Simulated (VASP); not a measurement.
Here is a VASP 6.6.1 calculation.

The input POSCAR:

```
Si
1.0
    0.0000000000      2.7055485941      2.7575828868
    2.7055485941      0.0000000000      2.7575828868
    2.7055485941      2.7055485941      0.0000000000
Si
2
Direct
    0.0000000000      0.0000000000      0.0000000000
    0.2500000000      0.2500000000      0.2500000000
```

Contents of INCAR.step1:

```
  ALGO = Normal
  EDIFF = 1E-8
  ENCUT = 500
  GGA = PS
  ISMEAR = 0
  LASPH = T
  LCHARG = F
  LREAL = F
  LWAVE = T
  NELM = 80
  PREC = Accurate
  SIGMA = 0.01
```

INCAR.step2

```
  ALGO = Exact
  EDIFF = 1E-8
  ENCUT = 500
  GGA = PS
  ISMEAR = 0
  ISTART = 1
  LASPH = T
  LCHARG = F
  LOPTICS = T
  LREAL = F
  LWAVE = T
  NBANDS = 95
  NELM = 1
  PREC = Accurate
  SIGMA = 0.01
```

File INCAR.step3:

```
  ALGO = EVGW0
  EDIFF = 1E-8
  ENCUT = 500
  ENCUTGW = 100.0
  GGA = PS
  ISMEAR = 0
  ISTART = 1
  LASPH = T
  LCHARG = F
  LREAL = F
  LWAVE = F
  NBANDS = 95
  NBANDSGW = 12
  NELMGW = 1
  NOMEGA = 48
  PREC = Accurate
  PRECFOCK = Fast
  SIGMA = 0.01
```

KPOINTS

```
k-points
0
Gamma
  4 4 4
```

Potentials or basis: VASP PAW PBE potentials, release 64 (Si_GW).

Run with:

```console
$ cat potpaw_PBE.64/Si_GW/POTCAR > POTCAR
$ cp INCAR.step1 INCAR
$ mpirun -np 1 vasp_std > vasp.out
$ cp INCAR.step2 INCAR
$ mpirun -np 1 vasp_std > vasp.out
$ cp INCAR.step3 INCAR
$ mpirun -np 1 vasp_std > vasp.out
```

Task: Estimate the quasiparticle gap.

Result: 0.99 eV.

Task: What does it give for the least direct quasiparticle gap?

Result: 3.04 eV.

Task: What does it give for the least direct gap of the starting levels on the mesh?

Result: 2.43 eV.

Task: What does it give for the band gap of the starting levels on the mesh?

Result: 0.49 eV.

Caveat: the k points lie up to 0.50 Å⁻¹ apart; screening cutoff and mesh are small and nothing is extrapolated, so the quasiparticle values aren't converged.

The VASP run behind this (2 atoms in its input) took 99 s on one MPI rank of AMD EPYC 9R45 (Zen 5). The host was shared with other jobs.

A closer look at the VASP input:

There is a warning in the output of the VASP run above:

```
Automatic setting of frequency mesh for GW failed. Frequency mesh
properly not suitable for determining QP energies. Consider
increasing number of kpoints.
```

The frequency grid, with NOMEGA = 48 and OMEGAMAX left to VASP, is too coarse for a Kohn–Sham gap of 0.49 eV. The warning speaks of k-points, but it appears when OMEGAMAX/NOMEGA is more than about half the Kohn–Sham gap, and a denser frequency grid ends it on the same k mesh.

So the calculation was run again with these lines in the INCAR, all else as before:

```
NOMEGA = 144
OMEGAMAX = 30
```

The warning no longer appears. A third run, with NOMEGA = 240, tests whether that is enough.

|  | first run | second run | third run |
| --- | --- | --- | --- |
| quasiparticle gap (eV) | 0.99 | 1.00 | 0.99 |
| least direct quasiparticle gap (eV) | 3.04 | 3.04 | 3.03 |

Here the coarse grid did little harm: the three values of the gap lie within 0.01 eV, and those of the direct gap within 0.01 eV. That could only be known by checking. The k mesh, the bands and the response cutoff are unchanged, so this says nothing about their convergence.

All runs used VASP 6.6.1, the later ones in a build with local bug fixes that don't change this comparison. The second took 80 s on one core of an Intel Xeon 6975P-C, on a shared host.
